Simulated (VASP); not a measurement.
# Al3Pd (Pm-3m) in VASP: phonons with PBE

Aim: the phonons of Al3Pd with PBE.

Everything below comes from runs of VASP 6.6.1. Logs are shortened: lines on timing, memory, paths and dates and some standing lists are left out, and cuts for length are marked.

### 1 Starting point

It takes space group Pm-3m (No. 221, cubic). Conventional cell: a = 3.947 Å, b = 3.947 Å, c = 3.947 Å, α = 90.00°, β = 90.00°, γ = 90.00°. Around Pd (site symmetry m-3m) lie 12 Al at 2.79 Å. Al (site symmetry 4/mmm) has 4 Pd at 2.79 Å and 8 Al at 2.79 Å as nearest neighbours.

The cell comes from a database or a generator and needn't be the stable form of this composition.

### 2 Phonons, PBE

Input file POSCAR:

```
Al3Pd
1.0
    3.9469100000      0.0000000000      0.0000000000
    0.0000000000      3.9469100000      0.0000000000
    0.0000000000      0.0000000000      3.9469100000
Pd Al
1 3
Direct
    0.0000000000      0.0000000000      0.0000000000
    0.5000000000      0.5000000000      0.0000000000
    0.5000000000      0.0000000000      0.5000000000
    0.0000000000      0.5000000000      0.5000000000
```

Input file INCAR.step1:

```
PREC     = Accurate       # precision mode
ENCUT    = 600            # plane-wave cutoff, eV
EDIFF    = 1E-8           # SCF threshold, eV
ISMEAR   = -1             # smearing method
SIGMA    = 0.05           # smearing width, eV
LREAL    = False          # projectors in reciprocal space
LASPH    = True           # aspherical terms in the spheres
NELM     = 60             # most SCF steps
ALGO     = Normal         # electronic algorithm
ISIF     = 3              # what is computed and relaxed
LWAVE    = False          # write WAVECAR
LCHARG   = False          # write CHGCAR
GGA      = PE             # functional
IBRION   = 2              # ionic algorithm
NSW      = 40             # ionic steps
EDIFFG   = -0.002         # ionic threshold
KPAR     = 2
```

Input file INCAR.step2:

```
PREC     = Accurate       # precision mode
ENCUT    = 600            # plane-wave cutoff, eV
EDIFF    = 1E-8           # SCF threshold, eV
ISMEAR   = -1             # smearing method
SIGMA    = 0.05           # smearing width, eV
LREAL    = False          # projectors in reciprocal space
LASPH    = True           # aspherical terms in the spheres
NELM     = 60             # most SCF steps
ALGO     = Normal         # electronic algorithm
ISIF     = 2              # what is computed and relaxed
LWAVE    = False          # write WAVECAR
LCHARG   = False          # write CHGCAR
GGA      = PE             # functional
IBRION   = 6              # ionic algorithm
NFREE    = 2            
POTIM    = 0.015          # step
NSW      = 1              # ionic steps
KPAR     = 2
```

Input file KPOINTS:

```
Automatic mesh
0
Gamma
  8 8 8
```

Potentials or basis: VASP PAW PBE potentials, release 64 (Pd, Al).

Run with:

```console
> cat potpaw_PBE.64/Pd/POTCAR potpaw_PBE.64/Al/POTCAR > POTCAR
> cp INCAR.step1 INCAR
> mpirun -np 2 vasp_std > vasp.out
> cp CONTCAR POSCAR
> cp INCAR.step2 INCAR
> mpirun -np 2 vasp_std > vasp.out
```

OUTCAR:

```text
PREC = Accurate
   ENCUT = 600
   EDIFF = 1E-8
   ISMEAR = -1
   LREAL = False
   LASPH = True
   NELM = 60
   ISIF = 2
   GGA = PE
   IBRION = 6
   NFREE = 2
   POTIM = 0.015
   NSW = 1

 ion  position               nearest neighbor table
   1  0.000  0.000  0.000-   2 2.80   3 2.80   4 2.80   3 2.80   4 2.80   2 2.80   4 2.80   4 2.80
                             2 2.80   3 2.80   3 2.80   2 2.80
   2  0.500  0.500  0.000-   1 2.80   3 2.80   4 2.80   3 2.80   4 2.80   1 2.80   3 2.80   3 2.80
                             1 2.80   4 2.80   4 2.80   1 2.80
   3  0.500  0.000  0.500-   1 2.80   2 2.80   4 2.80   1 2.80   2 2.80   2 2.80   4 2.80   2 2.80
                             1 2.80   4 2.80   1 2.80   4 2.80
   4  0.000  0.500  0.500-   1 2.80   2 2.80   3 2.80   1 2.80   2 2.80   1 2.80   3 2.80   1 2.80
                             2 2.80   3 2.80   2 2.80   3 2.80

  LATTYP: Found a simple cubic cell.
 ALAT       =     3.9573656669

  Lattice vectors:

 A1 = (   3.9573656669,   0.0000000000,   0.0000000000)
 A2 = (   0.0000000000,   3.9573656669,   0.0000000000)
 A3 = (   0.0000000000,   0.0000000000,   3.9573656669)

Analysis of symmetry for initial positions (statically):
=====================================================================
 Subroutine PRICEL returns:
 Original cell was already a primitive cell.

 Routine SETGRP: Setting up the symmetry group for a
 simple cubic supercell.

 Subroutine GETGRP returns: Found 48 space group operations
 (whereof 48 operations were pure point group operations)
 out of a pool of 48 trial point group operations.

The static configuration has the point symmetry O_h .

Analysis of symmetry for dynamics (positions and initial velocities):
=====================================================================
 Subroutine PRICEL returns:
 Original cell was already a primitive cell.

 Routine SETGRP: Setting up the symmetry group for a
 simple cubic supercell.

 Subroutine GETGRP returns: Found 48 space group operations
 (whereof 48 operations were pure point group operations)
 out of a pool of 48 trial point group operations.

The dynamic configuration has the point symmetry O_h .

 Subroutine INISYM returns: Found 48 space group operations
 (whereof 48 operations are pure point group operations),
 and found     1 'primitive' translations

----------------------------------------------------------------------------------------

                                     Primitive cell

  volume of cell :      61.9753

  direct lattice vectors                    reciprocal lattice vectors
     3.957365667  0.000000000  0.000000000     0.252693353  0.000000000  0.000000000
     0.000000000  3.957365667  0.000000000     0.000000000  0.252693353  0.000000000
     0.000000000  0.000000000  3.957365667     0.000000000  0.000000000  0.252693353

  length of vectors
     3.957365667  3.957365667  3.957365667     0.252693353  0.252693353  0.252693353

  position of ions in fractional coordinates (direct lattice)
     0.000000000  0.000000000  0.000000000
     0.500000000  0.500000000  0.000000000
     0.500000000  0.000000000  0.500000000
     0.000000000  0.500000000  0.500000000

  ion indices of the primitive-cell ions
   primitive index   ion index
                 1           1
                 2           2
                 3           3
                 4           4

----------------------------------------------------------------------------------------

 KPOINTS: Automatic mesh

Automatic generation of k-mesh.
 Grid dimensions read from file:
 generate k-points for:    8    8    8

[... 80 lines left out ...]
   IALGO  =     38    algorithm
   IMIX   =      4    mixing-type and parameters
     AMIX     =   0.40;   BMIX     =  1.00
     AMIX_MAG =   1.60;   BMIX_MAG =  1.00
  volume/ion in A,a.u.               =      15.49       104.56
  Fermi-wavevector in a.u.,A,eV,Ry     =   1.103875  2.086021 16.579240  1.218540
  Thomas-Fermi vector in A             =   2.240339
   LORBIT       =      0    0 simple, 1 ext, 2 COOP (PROOUT), +10 PAW based schemes
   GGA     = PE    functional components
   LHFCALC =     F    Hartree Fock is set to
   AEXX    =    0.0000 exact exchange contribution
   IVDW    =     0    specifies the selected vdW correction
   LEPSILON=     F    determine dielectric tensor
   LRPA    =     F    only Hartree local field effects (RPA)
 finite differences with symmetry
 non-spin polarized calculation
  energy-cutoff  :      600.00
  volume of cell :       61.98
 maximum number of plane-waves:      2103
 NGX is ok and might be reduce to    32
   NGX = 15   NGY = 15   NGZ = 15

--------------------------------------- Ionic step        1  -------------------------------------------

 number of electron      19.0000004 magnetization

 Free energy of the ion-electron system (eV)
  ---------------------------------------------------
  ext. energy  EPLUGINS =         0.00000000
  ---------------------------------------------------
  free energy    TOTEN  =       -17.83755357 eV

  energy without entropy =      -17.82350288  energy(sigma->0) =      -17.83052822

------------------------ aborting loop because EDIFF is reached ----------------------------------------

  FORCE on cell =-STRESS in cart. coord.  units (eV):
  Direction    XX          YY          ZZ          XY          YZ          ZX
  --------------------------------------------------------------------------------------
  -------------------------------------------------------------------------------------
  Total        0.0029052      0.0029052      0.0029052      0.0000000      0.0000000     -0.0000000
  in kB        0.0751051      0.0751051      0.0751051      0.0000000      0.0000000     -0.0000000
  external PRESSURE =       0.0751051 kB  Pullay stress =       0.0000000 kB
[... 215 lines left out ...]
--------------------------------------- Ionic step        7  -------------------------------------------

 number of electron      19.0000004 magnetization

 Free energy of the ion-electron system (eV)
  ---------------------------------------------------
  ext. energy  EPLUGINS =         0.00000000
  ---------------------------------------------------
  free energy    TOTEN  =       -17.83688903 eV

  energy without entropy =      -17.82283669  energy(sigma->0) =      -17.82986286

 E-fermi :   9.1620     XC(G=0): -11.0332

 val. band max:        9.0901197017   @ k =   0.5000   0.1250   0.1250
 cond. band min:       9.1743532817   @ k =   0.1250   0.3750   0.3750
 fundamental gap:      0.0842335800
 Fermi energy:         9.1620020097

 k-point     1 :       0.0000    0.0000    0.0000
  band No.  band energies     occupation
      1      -1.8112      2.00000
      2       4.2064      2.00000
      3       4.2065      2.00000
      4       5.5526      2.00000
      5       5.5526      2.00000
      6       5.5527      2.00000
      7       6.9066      2.00000
      8       6.9066      2.00000
      9       6.9069      2.00000
     10       9.2953      0.13006
     11      10.9354      0.00000
     12      10.9355      0.00000
     13      14.9892      0.00000
[... 354 lines left out ...]
  band No.  band energies     occupation
      1       1.3470      2.00000
      2       2.3004      2.00000
      3       3.3906      2.00000
      4       4.1314      2.00000
      5       5.0262      2.00000
      6       5.0805      2.00000
      7       6.0890      2.00000
      8       6.6697      2.00000
      9       6.7023      2.00000
     10       9.5121      0.00182
     11      10.5921      0.00000
     12      11.6313      0.00000
     13      13.1295      0.00000

 [... further k-points ...]

------------------------ aborting loop because EDIFF is reached ----------------------------------------

  FORCE on cell =-STRESS in cart. coord.  units (eV):
  Direction    XX          YY          ZZ          XY          YZ          ZX
  --------------------------------------------------------------------------------------
  -------------------------------------------------------------------------------------
  Total        0.0050563      0.0050563      0.0057159      0.0000000      0.0000000      0.0000000
  in kB        0.1307140      0.1307140      0.1477659      0.0000000      0.0000000      0.0000000
  external PRESSURE =       0.1363979 kB  Pullay stress =       0.0000000 kB
[... 19 lines left out ...]
  FREE ENERGIE OF THE ION-ELECTRON SYSTEM (eV)
  ---------------------------------------------------
  free  energy   TOTEN  =       -17.8368890327 eV

  energy  without entropy=      -17.8228366920  energy(sigma->0) =      -17.82986286

 INTERNAL STRAIN TENSORS FROM DISPLACED ATOMS
 ============================================

 INTERNAL STRAIN TENSOR FOR ION    1 for displacements in x,y,z  (eV/Angst):
          X           Y           Z          XY          YZ          ZX
  --------------------------------------------------------------------------------
  x     0.00000     0.00000     0.00000     0.00000     0.00000     0.00000
  y     0.00000     0.00000     0.00000     0.00000     0.00000     0.00000
  z     0.00000     0.00000     0.00000     0.00000     0.00000     0.00000

 INTERNAL STRAIN TENSOR FOR ION    4 for displacements in x,y,z  (eV/Angst):
          X           Y           Z          XY          YZ          ZX
  --------------------------------------------------------------------------------
  x     0.00000     0.00000     0.00000     0.00000     0.00000     0.00000
  y     0.00000     0.00000     0.00000     0.00000     0.00000     0.00000
  z     0.00000     0.00000     0.00000     0.00000     0.00000     0.00000

 Eigenvectors and eigenvalues of the dynamical matrix
 ----------------------------------------------------

   1 f  =    9.596161 THz    60.294455 2PiTHz  320.093462 cm-1    39.686513 meV
             X         Y         Z           dx          dy          dz
      0.000000  0.000000  0.000000    -0.027440    0.086188   -0.000000
      1.978683  1.978683  0.000000     0.140855   -0.442428    0.000000
      1.978683  0.000000  1.978683     0.140855    0.713482    0.000000
      0.000000  1.978683  1.978683    -0.227150   -0.442428    0.000000
[... 71 lines left out ...]
  12 f/i=    0.004167 THz     0.026185 2PiTHz    0.139009 cm-1     0.017235 meV
             X         Y         Z           dx          dy          dz
      0.000000  0.000000  0.000000    -0.112420   -0.015029   -0.746136
      1.978683  1.978683  0.000000    -0.056431   -0.007544   -0.374361
      1.978683  0.000000  1.978683    -0.056431   -0.007541   -0.374533
      0.000000  1.978683  1.978683    -0.056405   -0.007544   -0.374533

 ELASTIC MODULI CONTR FROM IONIC RELAXATION (kBar)
 Direction    XX          YY          ZZ          XY          YZ          ZX
 --------------------------------------------------------------------------------
 XX           0.0000      0.0000      0.0000      0.0000      0.0000      0.0000
 YY           0.0000      0.0000      0.0000      0.0000      0.0000      0.0000
 ZZ           0.0000      0.0000      0.0000      0.0000      0.0000      0.0000
 XY           0.0000      0.0000      0.0000      0.0000      0.0000      0.0000
 YZ           0.0000      0.0000      0.0000      0.0000      0.0000      0.0000
 ZX           0.0000      0.0000      0.0000      0.0000      0.0000      0.0000
 --------------------------------------------------------------------------------
```

Run time: 2.5 min. Hardware: 2 MPI ranks of Intel Xeon Platinum 8259CL at 2.50GHz (Skylake/Cascade Lake), shared host; peak memory 0.33 GiB.

Results:

* Relaxed volume: 15.49 Å³/atom
* Relaxed cell: a = 3.957 Å, b = 3.957 Å, c = 3.957 Å, α = 90.00°, β = 90.00°, γ = 90.00°
* Space group after relaxing (to 0.05 Å): Pm-3m (No. 221)
* Highest phonon frequency at Γ, LO-TO splitting left out: 320 cm⁻¹

The path:
```tsv
step	energy change (eV)	largest force (eV/Å)	pressure (GPa)	volume (Å³)
1	0.0000	0.0000	0.90	61.49
2	-0.0009	0.0000	-0.48	62.25
3	-0.0014	0.0000	0.01	61.98
```

Final structure:
```cif
data_structure
_symmetry_space_group_name_H-M 'P 1'
_symmetry_Int_Tables_number 1
_cell_length_a 3.9574
_cell_length_b 3.9574
_cell_length_c 3.9574
_cell_angle_alpha 90.000
_cell_angle_beta 90.000
_cell_angle_gamma 90.000
_cell_volume 61.98
loop_
_atom_site_label
_atom_site_type_symbol
_atom_site_fract_x
_atom_site_fract_y
_atom_site_fract_z
_atom_site_occupancy
Pd1 Pd 0.00000 0.00000 0.00000 1
Al1 Al 0.50000 0.50000 0.00000 1
Al2 Al 0.50000 0.00000 0.50000 1
Al3 Al 0.00000 0.50000 0.50000 1
```

Phonon frequencies in cm⁻¹ (negative: imaginary):
```csv
q point,frequencies
"(0.000, 0.000, 0.000)",0 0 0 85 85 85 209 209 209 320 320 320
```

### 3 For comparison

An earlier run on the cell as given: functional PBEsol; potentials or basis VASP PAW PBE potentials, release 64 (Pd, Al); cutoff 520 eV; k mesh 7 × 7 × 7; occupations fermi-dirac, width 0.05 eV; no spin polarisation.

* Pressure: -1.8 GPa
* Band gap on the k mesh: none (metal or under the smearing width)

Follow-up:

There is a warning in the output of one of the VASP runs behind these results (Al3Pd, PBE, 8×8×8 mesh):

```
Your highest band is occupied at some k-points! Unless you are
performing a calculation for an insulator or semiconductor, without
unoccupied bands, you have included TOO FEW BANDS!! Please increase
the parameter NBANDS in file INCAR to ensure that the highest band
is unoccupied at all k-points. It is always recommended to include
a few unoccupied bands to accelerate the convergence of
molecular-dynamics runs (even for insulators or semiconductors),
since the presence of unoccupied bands improves wavefunction
prediction and helps to suppress 'band-crossings'.
```

With 13 bands the highest one wasn't always empty. A run without an empty band can't tell whether further states should be occupied, and if they should, its results are off.

So the calculation was run again with this line in the INCAR, all else as before:

```
NBANDS = 19
```

The warning no longer appears.

|  | first run | second run |
| --- | --- | --- |
| lowest mode of the calculated cell (cm⁻¹) | 0 | 0 |
| highest mode of the calculated cell (cm⁻¹) | 320 | 320 |

Here the values hardly move, which could only be known by checking.

Both runs used VASP 6.6.1, the later one in a build with local bug fixes. The second took 216 s on one core of an Intel Xeon 6975P-C, on a shared host.
